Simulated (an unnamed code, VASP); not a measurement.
# SnO2 in two plane-wave programs

Wanted: the spread between two codes on one cell, functional and k mesh. The cell is taken from a series of runs on this material, whose earlier steps may have relaxed, scaled, displaced or heated it; both programs get it as it stands.

Calculated with the unnamed code; plane waves, with VASP 6.6.1 beside it; PBE.

## (1) Starting point

The cell holds 3 atoms: 1 Sn and 2 O. Cell: a = 3.101 Å, b = 3.055 Å, c = 28.700 Å, α = 90.0°, β = 90.0°, γ = 120.5°. Vacuum lies along c.

As a file:

```xyz
3
Lattice="3.1014 0.0000 0.0000 -1.5507 2.6322 0.0000 0.0000 0.0000 28.7000" Properties=species:S:1:pos:R:3
Sn    0.0000    1.7488   10.0000
O     1.5507    0.8804   11.2334
O     1.5507    0.8804    8.7666
```

## (2) VASP: zone-centre phonons, PBE, pair 1

Second derivatives magnify differences that forces hide, and they need a tight electronic threshold.

Lines of VASP's logs that name or quote its potential files are left out.

Contents of INCAR:

```
SYSTEM = SnO2
PREC = Accurate
ENCUT = 600
EDIFF = 1E-08
NELM = 120
ISMEAR = 0
SIGMA = 0.01
LREAL = .FALSE.
ALGO = Normal
GGA = PE
NBANDS = 19
LORBIT = 11
LWAVE = .FALSE.
LCHARG = .FALSE.
ISIF = 2
LDIPOL = .TRUE.
IDIPOL = 3
DIPOL = 0.5 0.5 0.348
LVHAR = .TRUE.
IBRION = 8
LASPH = .TRUE.
GGA_COMPAT = .FALSE.
EFERMI = MIDGAP
NELMDL = -8
KPAR = 2
```

Contents of POSCAR:

```
SnO2
1.0
    3.1014260212      0.0000000000      0.0000000000
   -1.5507130106      2.6321954479      0.0000000000
    0.0000000000      0.0000000000     28.7000000000
Sn O
1 2
Direct
    0.3321892266      0.6643784532      0.3484320557
    0.6672387200      0.3344774400      0.3914079072
    0.6672387200      0.3344774400      0.3054562042
```

Contents of KPOINTS:

```
Automatic mesh
0
Gamma
12 12 1
0 0 0
```

The projector-augmented-wave data sets are Sn_d and O (PBE family, release 64).

Started as:

```bash
> mpirun -np 2 vasp_std
```

Numbers of over 12 decimals in the logs are rounded to 6 here.

Log:

```text
[banner, memory and clock lines left out]
running    2 mpi-ranks, on    1 nodes
 distrk:  each k-point on    1 cores,    2 groups
 distr:  one band on    1 cores,    1 groups

 POSCAR found type information on POSCAR SnO
 POSCAR found :  2 types and       3 ions
 LDA part: xc-table for (Slater+PW92), standard interpolation
 POSCAR, INCAR and KPOINTS ok, starting setup
 FFT: planning ... GRIDC
 FFT: planning ... GRID_SOFT
 FFT: planning ... GRID
 WAVECAR not read
 entering main loop
       N       E                     dE             d eps       ncg     rms          rms(c)
DAV:   1     0.256450627318E+03    0.25645E+03   -0.12475E+04  1786   0.127E+03
DAV:   2     0.179084996125E+02   -0.23854E+03   -0.22704E+03  2245   0.288E+02
DAV:   3    -0.185367013970E+02   -0.36445E+02   -0.36043E+02  1963   0.136E+02
DAV:   4    -0.196507825971E+02   -0.11141E+01   -0.11133E+01  2336   0.290E+01
DAV:   5    -0.196699822669E+02   -0.19200E-01   -0.19199E-01  2200   0.374E+00
DAV:   6    -0.196708315961E+02   -0.84933E-03   -0.84932E-03  2228   0.779E-01
DAV:   7    -0.196708818872E+02   -0.50291E-04   -0.50291E-04  2460   0.159E-01
DAV:   8    -0.196708821350E+02   -0.24775E-06   -0.24778E-06  2261   0.110E-02    0.103E+01
DAV:   9    -0.167542577510E+02    0.29166E+01   -0.14783E+01  2579   0.661E+01    0.436E+00
DAV:  10    -0.167455845338E+02    0.86732E-02   -0.10329E+00  1761   0.788E+00    0.220E+00
DAV:  11    -0.167153950499E+02    0.30189E-01   -0.13810E-01  2283   0.307E+00    0.718E-01
DAV:  12    -0.167101296834E+02    0.52654E-02   -0.18001E-02  2665   0.189E+00    0.141E-01
DAV:  13    -0.167109224128E+02   -0.79273E-03   -0.26014E-03  2136   0.496E-01    0.512E-02
DAV:  14    -0.167110273516E+02   -0.10494E-03   -0.46739E-04  2728   0.276E-01    0.205E-02
[...]
DAV:  22    -0.167113770831E+02   -0.29801E-06   -0.15682E-08  1747   0.166E-03    0.973E-05
DAV:  23    -0.167113772565E+02   -0.17340E-06   -0.43048E-09  1697   0.540E-04    0.129E-04
DAV:  24    -0.167113773919E+02   -0.13549E-06   -0.14162E-09  1665   0.268E-04    0.504E-05
DAV:  25    -0.167113775287E+02   -0.13673E-06   -0.15814E-09  1590   0.273E-04    0.992E-05
DAV:  26    -0.167113775662E+02   -0.37574E-07   -0.47953E-10  1714   0.205E-04    0.137E-05
DAV:  27    -0.167113775806E+02   -0.14342E-07    0.49591E-11  1597   0.687E-05    0.631E-06
DAV:  28    -0.167113775938E+02   -0.13164E-07    0.36744E-11  1508   0.562E-05    0.415E-06
DAV:  29    -0.167113775963E+02   -0.25339E-08    0.92186E-11  1599   0.343E-05
   1 F= -.16711378E+02 E0= -.16711378E+02  d E =0.000000E+00
 Linear response reoptimize wavefunctions to high precision
DAV:   1    -0.167113775991E+02   -0.28081E-08    0.89696E-11  1414   0.299E-05
DAV:   2    -0.167113775991E+02    0.36380E-11    0.10233E-10  1565   0.130E-05
 Linear response DOF=           6
 Linear response progress:
  Degree of freedom:   1/  6
       N       E                     dE             d eps       ncg     rms          rms(c)
RMM:   1    -0.197997123972E+00   -0.19800E+00    0.18972E+00  3552   0.180E+01
RMM:   2    -0.204015626473E+00   -0.60185E-02   -0.17551E-02  5110   0.110E+00    0.942E-02
RMM:   3    -0.203735641479E+00    0.27998E-03   -0.14067E-03  5185   0.272E-01    0.522E-02
RMM:   4    -0.203337521651E+00    0.39812E-03   -0.14029E-04  5399   0.908E-02    0.271E-02
RMM:   5    -0.203125856548E+00    0.21167E-03   -0.30057E-05  5385   0.406E-02    0.614E-03
RMM:   6    -0.203125795944E+00    0.60604E-07   -0.39845E-06  5911   0.145E-02    0.285E-03
RMM:   7    -0.203136311699E+00   -0.10516E-04   -0.90425E-07  5729   0.546E-03    0.335E-04
RMM:   8    -0.203136288991E+00    0.22708E-07   -0.57958E-07  5847   0.221E-03    0.299E-04
RMM:   9    -0.203138379076E+00   -0.20901E-05   -0.29626E-07  5817   0.110E-03    0.218E-05
RMM:  10    -0.203138397905E+00   -0.18828E-07   -0.14568E-07  6133   0.589E-04    0.217E-05
RMM:  11    -0.203138466206E+00   -0.68301E-07   -0.15786E-07  6191   0.400E-04    0.118E-05
RMM:  12    -0.203138480758E+00   -0.14552E-07   -0.90281E-08  6046   0.319E-04    0.273E-06
RMM:  13    -0.203138496243E+00   -0.15486E-07   -0.14607E-07  6063   0.282E-04    0.167E-06
RMM:  14    -0.203138504462E+00   -0.82185E-08   -0.14244E-07  5300   0.263E-04    0.763E-07
RMM:  15    -0.203138507080E+00   -0.26182E-08   -0.14106E-07  4548   0.253E-04    0.388E-07
[...]
RMM:   5    -0.357214347641E+00    0.37499E-04   -0.37871E-05  5405   0.440E-02    0.576E-03
RMM:   6    -0.357130507486E+00    0.83840E-04   -0.78674E-06  5542   0.182E-02    0.170E-03
RMM:   7    -0.357145010832E+00   -0.14503E-04   -0.13805E-06  5682   0.635E-03    0.817E-04
RMM:   8    -0.357141206210E+00    0.38046E-05   -0.44938E-07  5623   0.254E-03    0.156E-04
RMM:   9    -0.357141577679E+00   -0.37147E-06   -0.36756E-07  5804   0.111E-03    0.109E-04
RMM:  10    -0.357142274414E+00   -0.69673E-06   -0.32791E-07  5677   0.573E-04    0.256E-05
RMM:  11    -0.357142404352E+00   -0.12994E-06   -0.19158E-07  5941   0.330E-04    0.716E-06
RMM:  12    -0.357142525828E+00   -0.12148E-06   -0.67536E-07  5889   0.248E-04    0.462E-06
RMM:  13    -0.357142513850E+00    0.11978E-07   -0.96240E-09  5895   0.210E-04    0.756E-07
RMM:  14    -0.357142514904E+00   -0.10541E-08   -0.47661E-07  5040   0.194E-04    0.522E-07
RMM:  15    -0.357142512752E+00    0.21524E-08   -0.36941E-07  4101   0.188E-04    0.671E-07
RMM:  16    -0.357142512796E+00   -0.44578E-10   -0.50764E-07  3844   0.185E-04    0.335E-07
RMM:  17    -0.357142513308E+00   -0.51185E-09   -0.13124E-07  3888   0.184E-04    0.305E-07
RMM:  18    -0.357142512884E+00    0.42465E-09   -0.37357E-07  3830   0.184E-04    0.118E-07
RMM:  19    -0.357142512170E+00    0.71342E-09   -0.41577E-07  3796   0.184E-04    0.120E-07
RMM:  20    -0.357142512513E+00   -0.34266E-09   -0.40275E-07  3789   0.183E-04    0.331E-07
RMM:  21    -0.357142512563E+00   -0.50237E-10   -0.45328E-07  3702   0.183E-04    0.145E-07
RMM:  22    -0.357142512103E+00    0.46049E-09   -0.43330E-07  3705   0.183E-04    0.105E-07
RMM:  23    -0.357142511917E+00    0.18602E-09   -0.36364E-07  3688   0.183E-04    0.107E-07
RMM:  24    -0.357142512078E+00   -0.16195E-09   -0.40142E-07  3742   0.183E-04    0.332E-07
RMM:  25    -0.357142512174E+00   -0.95619E-10   -0.46884E-07  3674   0.183E-04    0.298E-07
RMM:  26    -0.357142511898E+00    0.27648E-09   -0.59436E-07  3684   0.183E-04    0.904E-08
 first order change of Fermi-energy  -0.98084E-04
 force on displaced ion       2 direction 1 :  -2.751  -0.004  -0.002
 Linear response progress:
  Degree of freedom:   5/  6
       N       E                     dE             d eps       ncg     rms          rms(c)
RMM:   1    -0.363913239708E+00   -0.36391E+00    0.24555E-01  3464   0.388E+00
RMM:   2    -0.353671419811E+00    0.10242E-01   -0.88559E-03  2731   0.108E+00    0.168E-01
RMM:   3    -0.355465051138E+00   -0.17936E-02   -0.12878E-03  2906   0.289E-01    0.924E-02
RMM:   4    -0.357067163586E+00   -0.16021E-02   -0.39861E-04  2835   0.156E-01    0.169E-02
RMM:   5    -0.357057126716E+00    0.10037E-04   -0.38541E-05  3230   0.441E-02    0.106E-02
RMM:   6    -0.356969778134E+00    0.87349E-04   -0.92123E-06  3204   0.214E-02    0.289E-03
RMM:   7    -0.356958310914E+00    0.11467E-04   -0.19404E-06  3264   0.735E-03    0.126E-03
RMM:   8    -0.356971158093E+00   -0.12847E-04   -0.96133E-07  3187   0.353E-03    0.300E-04
RMM:   9    -0.356966794795E+00    0.43633E-05   -0.73848E-07  3302   0.147E-03    0.866E-05
RMM:  10    -0.356967321379E+00   -0.52658E-06   -0.12137E-06  3354   0.728E-04    0.366E-05
RMM:  11    -0.356967394008E+00   -0.72629E-07   -0.15845E-06  3466   0.459E-04    0.134E-05
RMM:  12    -0.356967698046E+00   -0.30404E-06   -0.10815E-06  3305   0.352E-04    0.863E-06
RMM:  13    -0.356967650412E+00    0.47634E-07   -0.10697E-06  3458   0.307E-04    0.164E-06
RMM:  14    -0.356967645019E+00    0.53927E-08   -0.77015E-07  3347   0.285E-04    0.140E-06
[...]
RMM:  42    -0.356967632675E+00    0.18849E-09   -0.10903E-06  2197   0.271E-04    0.205E-07
RMM:  43    -0.356967632642E+00    0.32947E-10   -0.12032E-06  2154   0.270E-04    0.278E-07
RMM:  44    -0.356967632741E+00   -0.98899E-10   -0.78456E-07  2175   0.270E-04    0.136E-07
RMM:  45    -0.356967632717E+00    0.23445E-10   -0.10226E-06  2163   0.270E-04    0.751E-07
RMM:  46    -0.356967632768E+00   -0.50709E-10   -0.11872E-06  2168   0.270E-04    0.198E-07
RMM:  47    -0.356967632936E+00   -0.16763E-09   -0.84522E-07  2176   0.270E-04    0.194E-07
RMM:  48    -0.356967632987E+00   -0.50964E-10   -0.10567E-06  2157   0.270E-04    0.310E-07
RMM:  49    -0.356967632855E+00    0.13192E-09   -0.77672E-07  2184   0.269E-04    0.984E-08
 first order change of Fermi-energy   0.33864E-01
 force on displaced ion       2 direction 2 :   0.000  -3.041  -0.218
 Linear response progress:
  Degree of freedom:   6/  6
       N       E                     dE             d eps       ncg     rms          rms(c)
RMM:   1    -0.411247370792E+00   -0.41125E+00    0.33479E-01  3724   0.452E+00
RMM:   2    -0.392638520477E+00    0.18609E-01   -0.25699E-02  3168   0.122E+00    0.406E-01
RMM:   3    -0.393733806548E+00   -0.10953E-02   -0.17813E-02  3058   0.762E-01    0.404E-01
RMM:   4    -0.390926952494E+00    0.28069E-02   -0.37157E-03  2942   0.378E-01    0.635E-02
RMM:   5    -0.391423863320E+00   -0.49691E-03   -0.18097E-04  3025   0.101E-01    0.272E-02
RMM:   6    -0.391725542520E+00   -0.30168E-03   -0.44853E-05  3250   0.448E-02    0.887E-03
RMM:   7    -0.391746000507E+00   -0.20458E-04   -0.53974E-06  2999   0.175E-02    0.269E-03
RMM:   8    -0.391770581457E+00   -0.24581E-04   -0.14847E-06  3269   0.676E-03    0.136E-03
RMM:   9    -0.391833816781E+00   -0.63235E-04   -0.27881E-06  3030   0.581E-03    0.777E-04
RMM:  10    -0.391842357881E+00   -0.85411E-05   -0.81922E-07  3286   0.244E-03    0.360E-04
RMM:  11    -0.391852243966E+00   -0.98861E-05   -0.10272E-06  3052   0.205E-03    0.197E-04
RMM:  12    -0.391852352960E+00   -0.10899E-06   -0.18572E-06  3238   0.106E-03    0.124E-04
RMM:  13    -0.391850608298E+00    0.17447E-05   -0.76040E-07  3417   0.859E-04    0.548E-05
RMM:  14    -0.391848457942E+00    0.21504E-05   -0.54738E-07  3201   0.536E-04    0.294E-05
[...]
RMM:  22    -0.391844257362E+00   -0.13114E-07   -0.84376E-07  3137   0.214E-04    0.395E-07
RMM:  23    -0.391844302801E+00   -0.45438E-07   -0.63685E-07  3074   0.215E-04    0.265E-07
RMM:  24    -0.391844313427E+00   -0.10626E-07   -0.70742E-07  2791   0.213E-04    0.297E-07
RMM:  25    -0.391844315554E+00   -0.21268E-08   -0.77752E-07  2388   0.213E-04    0.157E-07
RMM:  26    -0.391844318312E+00   -0.27585E-08   -0.74935E-07  2513   0.213E-04    0.179E-07
RMM:  27    -0.391844322025E+00   -0.37124E-08   -0.51188E-07  2555   0.213E-04    0.259E-07
RMM:  28    -0.391844324280E+00   -0.22553E-08   -0.52238E-07  2451   0.213E-04    0.108E-07
RMM:  29    -0.391844325825E+00   -0.15445E-08   -0.68179E-07  2421   0.213E-04    0.857E-08
 first order change of Fermi-energy  -0.83941E+00
 force on displaced ion       2 direction 3 :  -0.000  -0.265 -19.048
 Linear response finished
```

From OUTCAR (step 2):

```text
ion  position               nearest neighbor table
   1  0.332  0.664  0.348-   2 2.15   3 2.15   2 2.16   2 2.16   3 2.16   3 2.16
   2  0.667  0.334  0.391-   1 2.15   1 2.16   1 2.16
   3  0.667  0.334  0.305-   1 2.15   1 2.16   1 2.16

  LATTYP: Found a base centered orthorhombic cell.
 ALAT       =     3.1014260212
 B/A-ratio  =     1.6974097914
 C/A-ratio  =     9.2538077013

 Subroutine GETGRP returns: Found  4 space group operations
 (whereof  2 operations were pure point group operations)

The static configuration has the point symmetry C_1h.
 The point group associated with its full space group is C_2v.

 Found     43 irreducible k-points:

   k-points           NKPTS =     43   k-points in BZ     NKDIM =     43   number of bands    NBANDS=     19

   dimension x,y,z NGX =    28 NGY =   24 NGZ =  240
   dimension x,y,z NGXF=    56 NGYF=   48 NGZF=  480

   ENCUT  =  600.0 eV  44.10 Ry    6.64 a.u.   6.19  6.10 57.32*2*pi/ulx,y,z

   NELECT =      26.0000    total number of electrons

 k-points in reciprocal lattice and weights: Automatic mesh
   0.00000000  0.00000000  0.00000000       0.007
   0.08333333 -0.00000000  0.00000000       0.028
   0.16666667  0.00000000  0.00000000       0.028
   0.25000000  0.00000000  0.00000000       0.028
   0.33333333 -0.00000000  0.00000000       0.028
   0.41666667  0.00000000  0.00000000       0.028
   0.50000000  0.00000000  0.00000000       0.014
   0.00000000  0.08333333  0.00000000       0.014
   0.08333333  0.08333333  0.00000000       0.028
[...]
0.16666667  0.41666667  0.00000000       0.014
   0.00000000  0.50000000  0.00000000       0.007

 dipolmoment           0.000000      0.000000     -0.000000 electrons x Angstroem

 average (electrostatic) potential at core
       1-112.3544       2 -80.2953       3 -80.2953

  Total        0.7125403      1.7883339      0.1023834      0.0000000      0.0000000      0.0000000
  in kB        4.8725750     12.2291913      0.7001297      0.0000000      0.0000000      0.0000000
  external PRESSURE =       5.9339653 kB  Pullay stress =       0.0000000 kB

  energy-cutoff  :      600.00
  volume of cell :      234.29
      direct lattice vectors                 reciprocal lattice vectors
     3.101426021  0.000000000  0.000000000     0.322432324  0.189955499  0.000000000
    -1.550713011  2.632195448  0.000000000     0.000000000  0.379910998  0.000000000
     0.000000000  0.000000000 28.700000000     0.000000000  0.000000000  0.034843206

 POSITION                                       TOTAL-FORCE (eV/Angst)
 -----------------------------------------------------------------------------------
      0.00000      1.74877     10.00000        -0.000000     -0.006682     -0.000000
      1.55071      0.88041     11.23341         0.000000      0.003341      0.073871
      1.55071      0.88041      8.76659         0.000000      0.003341     -0.073871
 -----------------------------------------------------------------------------------
    total drift:                                0.000039     -0.000785     -0.000052

 Eigenvectors and eigenvalues of the dynamical matrix
 ----------------------------------------------------

   1 f  =   18.690421 THz   117.435376 2PiTHz  623.445323 cm-1    77.297334 meV
             X         Y         Z           dx          dy          dz
      0.000000  1.748774 10.000000     0.000000    0.007154    0.000000
      1.550713  0.880410 11.233407    -0.000000   -0.009688   -0.707022
      1.550713  0.880410  8.766593    -0.000000   -0.009688    0.707022

   2 f  =   16.632269 THz   104.503631 2PiTHz  554.792791 cm-1    68.785508 meV
             X         Y         Z           dx          dy          dz
      0.000000  1.748774 10.000000     0.000000    0.000000    0.397473
      1.550713  0.880410 11.233407    -0.000000   -0.011409   -0.648751
      1.550713  0.880410  8.766593    -0.000000    0.011409   -0.648751

   3 f  =   10.328135 THz    64.893586 2PiTHz  344.509500 cm-1    42.713715 meV
             X         Y         Z           dx          dy          dz
      0.000000  1.748774 10.000000     0.000000   -0.460166    0.000000
      1.550713  0.880410 11.233407    -0.000000    0.627698   -0.010929
      1.550713  0.880410  8.766593    -0.000000    0.627698    0.010929

   4 f  =   10.173704 THz    63.923266 2PiTHz  339.358230 cm-1    42.075039 meV
             X         Y         Z           dx          dy          dz
      0.000000  1.748774 10.000000    -0.461175   -0.000000   -0.000000
      1.550713  0.880410 11.233407     0.627422    0.000000   -0.000000
      1.550713  0.880410  8.766593     0.627422    0.000000   -0.000000

   5 f  =    2.950889 THz    18.540985 2PiTHz   98.431074 cm-1    12.203892 meV
             X         Y         Z           dx          dy          dz
      0.000000  1.748774 10.000000    -0.000000    0.000000   -0.027878
      1.550713  0.880410 11.233407     0.000000   -0.706821    0.003891
      1.550713  0.880410  8.766593    -0.000000    0.706821    0.003891

   6 f  =    1.599545 THz    10.050236 2PiTHz   53.355070 cm-1     6.615183 meV
             X         Y         Z           dx          dy          dz
      0.000000  1.748774 10.000000    -0.000000    0.000000   -0.000000
      1.550713  0.880410 11.233407    -0.707107    0.000000   -0.000000
      1.550713  0.880410  8.766593     0.707107    0.000000   -0.000000

   7 f/i=    0.004406 THz     0.027687 2PiTHz    0.146985 cm-1     0.018224 meV
             X         Y         Z           dx          dy          dz
      0.000000  1.748774 10.000000     0.887309   -0.000000   -0.000000
      1.550713  0.880410 11.233407     0.326100   -0.000000   -0.000000
      1.550713  0.880410  8.766593     0.326100   -0.000000    0.000000

   8 f/i=    0.006664 THz     0.041873 2PiTHz    0.222295 cm-1     0.027561 meV
             X         Y         Z           dx          dy          dz
      0.000000  1.748774 10.000000     0.000000    0.887804    0.000000
      1.550713  0.880410 11.233407     0.000000    0.325426    0.000032
      1.550713  0.880410  8.766593     0.000000    0.325426   -0.000032

   9 f/i=    1.169290 THz     7.346864 2PiTHz   39.003306 cm-1     4.835791 meV
             X         Y         Z           dx          dy          dz
      0.000000  1.748774 10.000000    -0.000000    0.000000   -0.917190
      1.550713  0.880410 11.233407     0.000000    0.016539   -0.281261
      1.550713  0.880410  8.766593    -0.000000   -0.016539   -0.281261

 ELASTIC MODULI CONTR FROM IONIC RELAXATION (kBar)
 Direction    XX          YY          ZZ          XY          YZ          ZX
 --------------------------------------------------------------------------------
 XX         -26.8241     -4.6518    -93.9414     -0.0000      0.0000     -0.0000
 YY          -4.6518    -37.0759   -100.0662      0.0000     -0.0000      0.0000
 ZZ         -93.9414   -100.0662   -522.4984      0.0000      0.0000     -0.0000
 XY          -0.0000      0.0000      0.0000    -10.5995      0.0000     -0.0000
 YZ           0.0000     -0.0000      0.0000      0.0000    -66.7272      0.0000
 ZX          -0.0000      0.0000     -0.0000     -0.0000      0.0000    -10.1670
 --------------------------------------------------------------------------------

 vacuum level on the upper side and lower side of the slab         2.253         2.253
```

The gap is read on the k-mesh alone, so it is an upper bound where the band edges lie off the mesh. Energies printed during the response cycles are not total energies of the cell.

## A fault in the set-up: the dipole correction in a response run

The input of VASP's phonon run in step 2 combines linear response (IBRION = 8) with the dipole correction (LDIPOL). VASP doesn't warn of that, but in this version the combination can spoil the modes that move atoms along the normal. The modes show it: a free slab can be moved in any direction at no cost, so three of them must be zero, yet only two lie within 10 cm⁻¹ of zero.

The rerun leaves the dipole correction out. Changes to INCAR:

```diff
-LDIPOL = .TRUE.
-IDIPOL = 3
-DIPOL = 0.5 0.5 0.348
-LVHAR = .TRUE.
-KPAR = 2
+KPAR = 8
```

KPAR shares the k points among the ranks. The runs of the test:

| run | LDIPOL |
| --- | --- |
| first run | on |
| rerun | off |
| finite displacements | on |

The modes in cm⁻¹, with imaginary ones negative and each column sorted, so that a row need not be the same vibration throughout:

| no. | first run | rerun | finite displacements |
| --- | --- | --- | --- |
| 1 | -39.0 | -0.3 | -0.1 |
| 2 | -0.2 | -0.2 | -0.1 |
| 3 | -0.1 | -0.1 | 0.0 |
| 4 | 53.4 | 53.4 | 51.5 |
| 5 | 98.4 | 98.4 | 95.9 |
| 6 | 339.4 | 339.4 | 339.5 |
| 7 | 344.5 | 344.5 | 344.6 |
| 8 | 554.8 | 526.4 | 529.1 |
| 9 | 623.4 | 622.7 | 622.6 |

Finite displacements (IBRION = 6) are an independent check, and do work with the dipole correction. Row by row, the rerun and that check differ by at most 2.8 cm⁻¹. Differences are taken before rounding. The first run was on 2 MPI ranks of Intel Xeon 6975P-C (Granite Rapids), shared host. The new runs used another build of VASP 6.6.1, on 8 MPI ranks of AMD EPYC (Zen 3) in a virtual machine, shared host.

Row by row, the first run and the rerun differ most at no. 1 (-39.0 against -0.3 cm⁻¹) and no. 8 (554.8 against 526.4 cm⁻¹). These values supersede the first ones. Other numbers and conclusions above still rest on the first settings, and may be off too.

(Part 1 of 3 ends here.)

[Lines on the potential files, build, host, timing and source positions are cut from VASP's logs without a mark.]

[Logs are printed without paths, hosts, clocks, repeated set-up lines and the standing remarks that a program may print on its own settings, such as how far it seeks lower states.]

[Hosts, paths, dates, database ids (printed as entryN), source tags and the programs' standing remarks are cut or masked in the printed files.]

[VASP runs that did not converge can be left out without a line of their own.]
